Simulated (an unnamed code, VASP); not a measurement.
# SnSe in two plane-wave programs, part 2 of 2

Aim: how closely do two programs agree when they are given the same cell, functional and k mesh? The cell is taken from a series of runs on this material, whose earlier steps may have relaxed, scaled, displaced or heated it; both programs get it as it stands.

VASP 6.6.1 and the unnamed code.

So far: Starting point; VASP: dielectric response, PBE.

### 3. The unnamed code: dielectric response, PBE

Level of this step: the unnamed code beside VASP: Kohn-Sham DFT, plane waves, PBE (unnamed code).

The unnamed code runs on its default PAW (the set named soft_2) files.

The same cell, functional and mesh now go to the unnamed code, which takes its cutoff from its data sets.

The input, input.yaml:

```yaml
crystal:
  lattice:
    - [11.42, 0.0, 0.0]
    - [0.0, 4.19, 0.0]
    - [0.0, 0.0, 4.46]
  atoms:
    - { symbol: Sn, position: [0.877, 0.75, 0.909] }
    - { symbol: Sn, position: [0.623, 0.25, 0.409] }
    - { symbol: Sn, position: [0.377, 0.75, 0.591] }
    - { symbol: Sn, position: [0.123, 0.25, 0.091] }
    - { symbol: Se, position: [0.643, 0.75, 0.984] }
    - { symbol: Se, position: [0.857, 0.25, 0.484] }
    - { symbol: Se, position: [0.143, 0.75, 0.516] }
    - { symbol: Se, position: [0.357, 0.25, 0.016] }
kpoints:
  mp_grid: { grid: [2, 5, 5] }
scf:
  occupations: { method: fixed }
hamiltonian:
  xc: pbe
  pseudopotentials: { kind: paw }
dielectric: {}
```

Launch:

```console
$ dft run input.yaml --threads 4 --pin off --max-ram 8192MiB --backend cpu --events-out ev --progress --plain --runs-dir out
```

Numbers of over 12 decimals in the logs are rounded to 6 here.

Log:

```text
Engine: dft, aarch64-unknown-linux-gnu
Pseudopotentials: kind: paw
Pseudopotential: Sn, paw, valence charge 14, recommended cutoff 420 eV (normal), Sn.paw
Pseudopotential: Se, paw, valence charge 16, recommended cutoff 420 eV (normal), Se.paw
Functional definition: PBE
  parameter kappa = 0.804
  parameter beta = 0.066725
  exchange = pbe_x(kappa = kappa, mu = beta*pi^2/3)
  correlation = pbe_c(beta = beta)
Crystal: 8 atoms, lattice volume = 213.410 Å³
Basis set: ecut = 420 eV, 4163 PW (Γ), exchange–correlation on 160×60×60 points (8 copies of the dense FFT grid, shifted against one another)
Bands: 72, of which v1, the nominal top of the filled ones, is band 60 counted from 1 (59 counted from 0)
Symmetry: 8 space group operations
k-points: 26 of 50 (irreducible under 1 space group operation, time reversal used)
Non-local potential: Sn, projectors of the file, l = 0: 2, l = 1: 2, l = 2: 2, l = 3: 2
Non-local potential: Se, projectors of the file, l = 0: 2, l = 1: 2, l = 2: 3, l = 3: 1
PAW form: soft (Blöchl's): semilocal exchange-correlation on the pseudo side does not see the compensation charge
PAW one-centre angular grid: Sn, 590 points (default); XC on 64 Gauss nodes
PAW one-centre angular grid: Se, 590 points (default); XC on 64 Gauss nodes
Initial density: superposition of atomic densities (neutral atoms: chi_scale 0, normalization atom), corrected by the library's trained network
Initial wavefunctions: pseudopotential atomic-orbital guess
Functional: x = pbe(κ = 0.804, μ = 0.219515), c = pbe(β = 0.066725)
SCF iter   1: F=—  HF=-45976.536990 eV  |F-HF|=—  |Δ(HF+E_count)|=         —  Δρ=1.28e-3  dr2=3.84e-3  ethr=1.77e-3  ⟨swp⟩=5.0  Hψ=5848  notcnv=0  defer=248
preconditioner: auto → Resta (q_TF=auto, 2.479 Å⁻¹)  ε∞=2.8  [insulator: Δε(μ)=0.871 eV  Ē_g=16.748 eV  n_scr=56 (ndim 8)  ℏωp=22.7 eV  f_vac=0.001  ε∞_Penn≈2.8]
SCF iter   2: F=—  HF=-45976.534268 eV  |F-HF|=—  |Δ(HF+E_count)|=   2.72e-3  Δρ=6.57e-4  dr2=8.13e-4  ethr=3.20e-6  ⟨swp⟩=2.1  Hψ=3777  notcnv=0  defer=260
SCF iter   3: F=—  HF=-45976.534557 eV  |F-HF|=—  |Δ(HF+E_count)|=   2.89e-4  Δρ=2.65e-4  dr2=1.10e-4  ethr=6.78e-7  ⟨swp⟩=2.0  Hψ=2811  notcnv=0  defer=260
SCF iter   4: F=—  HF=-45976.534641 eV  |F-HF|=—  |Δ(HF+E_count)|=   8.40e-5  Δρ=8.29e-5  dr2=1.28e-5  ethr=9.15e-8  ⟨swp⟩=3.0  Hψ=3248  notcnv=0  defer=215
SCF iter   5: F=—  HF=-45976.534644 eV  |F-HF|=—  |Δ(HF+E_count)|=   3.08e-6  Δρ=1.85e-5  dr2=8.48e-7  ethr=1.06e-8  ⟨swp⟩=2.0  Hψ=2779  notcnv=0  defer=163
SCF iter   6: F=—  HF=-45976.534623 eV  |F-HF|=—  |Δ(HF+E_count)|=   2.07e-5  Δρ=7.57e-6  dr2=1.06e-7  ethr=7.07e-10  ⟨swp⟩=2.0  Hψ=3283  notcnv=0  defer=155
SCF iter   7: F=—  HF=-45976.534624 eV  |F-HF|=—  |Δ(HF+E_count)|=   1.00e-7  Δρ=1.88e-6  dr2=6.23e-9  ethr=8.81e-11  ⟨swp⟩=2.0  Hψ=2239  notcnv=0  defer=155
SCF iter   8: F=—  HF=-45976.534624 eV  |F-HF|=—  |Δ(HF+E_count)|=   4.19e-9  Δρ=3.77e-7  dr2=3.09e-10  ethr=5.19e-12  ⟨swp⟩=2.0  Hψ=3234  notcnv=0  defer=155
SCF iter   9: F=-45976.534624 eV  HF=-45976.534624 eV  |F-HF|=7.28e-12  |Δ(HF+E_count)|=  3.35e-10  Δρ=9.44e-8  dr2=1.88e-11  ethr=1.00e-12  ⟨swp⟩=10.0  Hψ=8363  notcnv=0
SCF 1 converged in 9 iterations: F = -45976.534624 eV  dr2 = 1.88e-11
  greatest PAW one-centre occupation: 1.000 electrons in one spin orbital (limit 2), on the Se atom at site 6 (counted from 0), in its partial waves of l = 2
NSCF: frozen V_eff on 6 k-points
DFPT response loops at Γ: preconditioner auto → Resta (q_TF=auto, 2.479 Å⁻¹)  ε∞=8.3 (no band partly filled); β = 1.00, the filter's whole step (`scf.mixing.beta` (0.50) is not read by the response loops at its default; to damp them type it under 1.00, their step now; it binds the ground state too); Broyden in place of MSR1
── the response to a field inside a basis, on 6×14×12 k-points: an SCF that follows is theirs, and a resumed run solves both again ──
Bands: 61, of which v1, the nominal top of the filled ones, is band 60 counted from 1 (59 counted from 0)
k-points: 126 of 1008
Initial density: handed on by an earlier stage of this run
Initial wavefunctions: pseudopotential atomic-orbital guess (no wavefunctions were taken with the density)
Eigensolver: Dense (126 Hₖ)
SCF iter   1: F=—  HF=-45976.382251 eV  |F-HF|=—  |Δ(HF+E_count)|=         —  Δρ=4.82e-4  dr2=4.76e-4  ethr=1.00e-1
preconditioner: auto → Resta (q_TF=auto, 2.479 Å⁻¹)  ε∞=3.4  [insulator: Δε(μ)=0.713 eV  Ē_g=14.820 eV  n_scr=56 (ndim 8)  ℏωp=22.7 eV  f_vac=0.001  ε∞_Penn≈3.4]
SCF iter   2: F=—  HF=-45976.382253 eV  |F-HF|=—  |Δ(HF+E_count)|=   2.19e-6  Δρ=2.51e-4  dr2=1.07e-4  ethr=3.96e-7
SCF iter   3: F=—  HF=-45976.382288 eV  |F-HF|=—  |Δ(HF+E_count)|=   3.56e-5  Δρ=5.40e-5  dr2=6.15e-6  ethr=8.89e-8
SCF iter   4: F=—  HF=-45976.382292 eV  |F-HF|=—  |Δ(HF+E_count)|=   3.14e-6  Δρ=1.53e-5  dr2=6.24e-7  ethr=5.13e-9
SCF iter   5: F=-45976.382292 eV  HF=-45976.382292 eV  |F-HF|=8.02e-9  |Δ(HF+E_count)|=   1.70e-7  Δρ=4.50e-6  dr2=6.26e-8  ethr=5.20e-10
SCF 1 converged in 5 iterations: F = -45976.382292 eV  dr2 = 6.26e-8
  greatest PAW one-centre occupation: 1.000 electrons in one spin orbital (limit 2), on the Se atom at site 7 (counted from 0), in its partial waves of l = 2
DFPT response loops at Γ: preconditioner auto → Resta (q_TF=auto, 2.479 Å⁻¹)  ε∞=9.2 (no band partly filled); β = 1.00, the filter's whole step (`scf.mixing.beta` (0.50) is not read by the response loops at its default; to damp them type it under 1.00, their step now; it binds the ground state too); Broyden in place of MSR1
SCF converged after 9 iterations
Free energy (F): -45976.534624 eV
Harris-Foulkes:  -45976.534624 eV  (|F-HF|=7.28e-12)
Internal energy: -45976.534624 eV  (E = F + TS)
E sigma→0 (E₀):  -45976.534624 eV
Fermi energy:    8.958614 eV
--- Per-component energies (eV) ---
  E_band       = -1878.065494
  E_kinetic    = 1217.345587
  E_local      = -13279.344104  (includes V_loc(G=0)·N_el)
  E_nonlocal   = -2513.932355
  E_hartree    = 7002.802881
  E_xc         = -1950.538363
  E_vxc        = -780.066496  (∫ρ·V_xc dr)
  E_paw        = -24179.705124  (= ΣΔE_a)
  E_vpaw       = -527.671461  (= ΣTr[D̂ρ^β])
  E_aug_tail   = -0.002337  (compensation charges beyond the density's cutoff)
  E_ewald      = -12273.160808
  E_smearing   = -0.000000  (= −TS)
  E_closure    = -0.000000  (closes the sum)
  Σ components = -45976.534624   (vs F -45976.534624, Δ=0.00e0)
--- Band table (eV; the first three rows and the last of 26) ---
  k-point 0: bands = [... 56 lower, 7.4928, 7.8446, 8.2632, 8.4800, 9.8377, 12.0056, 12.0889, 12.1123, ... 8 higher]
  k-point 1: bands = [... 56 lower, 7.6161, 7.9203, 8.4502, 8.4890, 10.0098, 10.8585, 11.4652, 11.5955, ... 8 higher]
  k-point 2: bands = [... 56 lower, 7.9069, 8.3470, 8.8117, 8.9586, 10.0075, 10.1568, 10.5329, 10.8191, ... 8 higher]
  k-point 25: bands = [... 56 lower, 7.4349, 7.4349, 8.1168, 8.1168, 10.7170, 10.7170, 11.2970, 11.2970, ... 8 higher]
--- Dielectric response (ions clamped): 3 representative field directions + reference, inside a basis on a mesh of 1008 k-points (Σ response iterations 18) ---
  ε∞ (high-frequency dielectric tensor):
       16.833192     0.000000     0.000000
        0.000000    23.144616     0.000000
        0.000000     0.000000    20.426871
  Born effective charges Z* (e; rows j = field, columns β = displacement):
    site 0:
         3.46544    0.00000    0.00835
         0.00000    4.31209    0.00000
        -0.60190    0.00000    3.78468
    site 1:
         3.46544    0.00000   -0.00835
         0.00000    4.31209    0.00000
         0.60190    0.00000    3.78468
    site 2:
         3.46544    0.00000   -0.00835
         0.00000    4.31209    0.00000
         0.60190    0.00000    3.78468
    site 3:
         3.46544    0.00000    0.00835
         0.00000    4.31209    0.00000
        -0.60190    0.00000    3.78468
    site 4:
        -3.46544    0.00000    0.47463
         0.00000   -4.31209    0.00000
         0.56337    0.00000   -3.78468
    site 5:
        -3.46544    0.00000   -0.47463
         0.00000   -4.31209    0.00000
        -0.56337    0.00000   -3.78468
    site 6:
        -3.46544    0.00000   -0.47463
         0.00000   -4.31209    0.00000
        -0.56337    0.00000   -3.78468
    site 7:
        -3.46544    0.00000    0.47463
         0.00000   -4.31209    0.00000
         0.56337    0.00000   -3.78468
  Z* charge neutrality: 1.114e-1 e pre-enforcement
  solved inside a basis spanned on kpoints, on 6×14×12 k-points: ε∞ is read to err by 1.7e-1, Z* by 4.7e-2 e (field_mesh: kpoints solves on kpoints); Z* is corrected for what the basis lacks
```

The job ended after 5.1 min (4 threads of Arm Neoverse V1, shared host; peak memory 3.2 GiB).

### 4. Comparison

Known differences besides the potentials themselves: fixed occupations in the unnamed code, narrow Gaussian smearing in VASP; VASP's response is taken on the typed mesh, the unnamed code refines its own for the field response alone; the data sets hold 120 valence electrons in the unnamed code (on its default PAW (the set named soft_2) files) and 80 in VASP; the cutoff is 420 eV in the unnamed code and 400 eV in VASP. Total energies have different zeros and are not compared.

Both answers:

| quantity | unnamed code | VASP | difference |
| --- | --- | --- | --- |
| ε∞ xx | 16.83 | 22.92 | -26.55 % |
| ε∞ yy | 23.14 | 21.76 | +6.35 % |
| ε∞ zz | 20.43 | 23.64 | -13.59 % |

### 5. Other set-ups

Further runs change the set-up of one program: the unnamed code's method, potentials or start, or VASP's data sets, cutoff or form of LDA. The table gives the unnamed code less VASP for each quantity, since a change that brings one quantity closer may part another.

| run | ε∞ xx (%) | ε∞ yy (%) | ε∞ zz (%) |
| --- | --- | --- | --- |
| as above | -27 | 6.4 | -14 |
| VASP with the data sets Sn_sv_GW and Se and a cutoff of 520 eV | -26 | 6.7 | -13 |

### 6. Summary of results

```yaml
difference_in_eps_infinity_xx_dielectric_response_pbe: -27 %
```

The difference in ε∞ xx is -27 % (dielectric response, PBE), beyond the 5 % picked in this series as the mark of a large difference. The data sets hold unlike numbers of valence electrons (120 in the unnamed code and 80 in VASP), so part of the differences comes from the potentials. For dielectric response, PBE, no further run moves any of the tabulated differences by more than a quarter of its size. How closely two codes agree says nothing of how well the functional describes the real material.

### A fault in the set-up: too coarse a k mesh for the dielectric tensor

The main run discussed here is from an earlier part, so its input isn't shown above.

The dielectric tensor of VASP's dielectric run of SnSe at PBE with ENCUT = 400 comes from a 2×5×5 mesh. It converges far more slowly with the k mesh than the energy does, because the transitions with the least energy weigh most and often lie in a small part of the zone. VASP doesn't warn of that, so only denser meshes can show it.

The rerun has a denser mesh. Changes to INCAR:

```diff
-KPAR = 2
```

KPOINTS:

```
Automatic mesh
0
Gamma
8 20 20
0 0 0
```

VASP rounds the bands to 52 for these ranks. The runs of the test:

| run | k mesh | ε∞ xx | ε∞ yy | ε∞ zz |
| --- | --- | --- | --- | --- |
| first run | 2×5×5 | 22.917 | 21.763 | 23.639 |
| the same again | 2×5×5 | 22.917 | 21.762 | 23.639 |
| test | 3×8×8 | 19.298 | 21.560 | 20.600 |
| test | 4×10×10 | 17.920 | 22.912 | 20.404 |
| test | 6×15×15 | 17.203 | 23.155 | 20.526 |
| rerun | 8×20×20 | 17.092 | 23.064 | 20.562 |

The last two rows agree within 0.111 in ε∞, so these results are converged in this setting to about that. The first run was on 2 MPI ranks of Intel Xeon 6975P-C (Granite Rapids), shared host. The new runs used another build of VASP 6.6.1, and the rerun was on 4 MPI ranks of AMD EPYC (Zen 3) in a virtual machine, shared host.

The same test was made on these other runs of the study (* still moving at the end of its series):

| run | quantity | first | rerun |
| --- | --- | --- | --- |
| PBE dielectric run, Sn_sv_GW + Se, rerun on 6×15×15 | ε∞ xx | 22.664 | 17.074* |
|  | ε∞ zz | 23.479 | 20.417 |

ε∞ xx goes from 22.917 to 17.092 (-25.4 %), ε∞ yy goes from 21.763 to 23.064 (+6.0 %) and ε∞ zz goes from 23.639 to 20.562 (-13.0 %). The new values replace the first ones. Whatever else rests on the first run is still printed as it gave it, and may be off too.

Beside the unnamed code, whose run is unchanged and keeps its own mesh (differences are the unnamed code less VASP):

| quantity | unnamed code | VASP, first | VASP, rerun | difference, first | difference, rerun |
| --- | --- | --- | --- | --- | --- |
| ε∞ xx, PBE dielectric run, Sn_d + Se | 16.833 | 22.917 | 17.092 | -6.084 | -0.259 |
| ε∞ yy, PBE dielectric run, Sn_d + Se | 23.145 | 21.763 | 23.064 | +1.382 | +0.080 |
| ε∞ zz, PBE dielectric run, Sn_d + Se | 20.427 | 23.639 | 20.562 | -3.213 | -0.135 |

The rerun lies closer to the unnamed code in every row, so VASP's set-up was at least part of the first difference there.

[Lines on the potential files, build, host, timing and source positions are cut from VASP's logs without a mark.]

[Logs are printed without paths, hosts, clocks, repeated set-up lines and the standing remarks that a program may print on its own settings, such as how far it seeks lower states.]

[Hosts, paths, dates, database ids (printed as entryN), source tags and the programs' standing remarks are cut or masked in the printed files.]
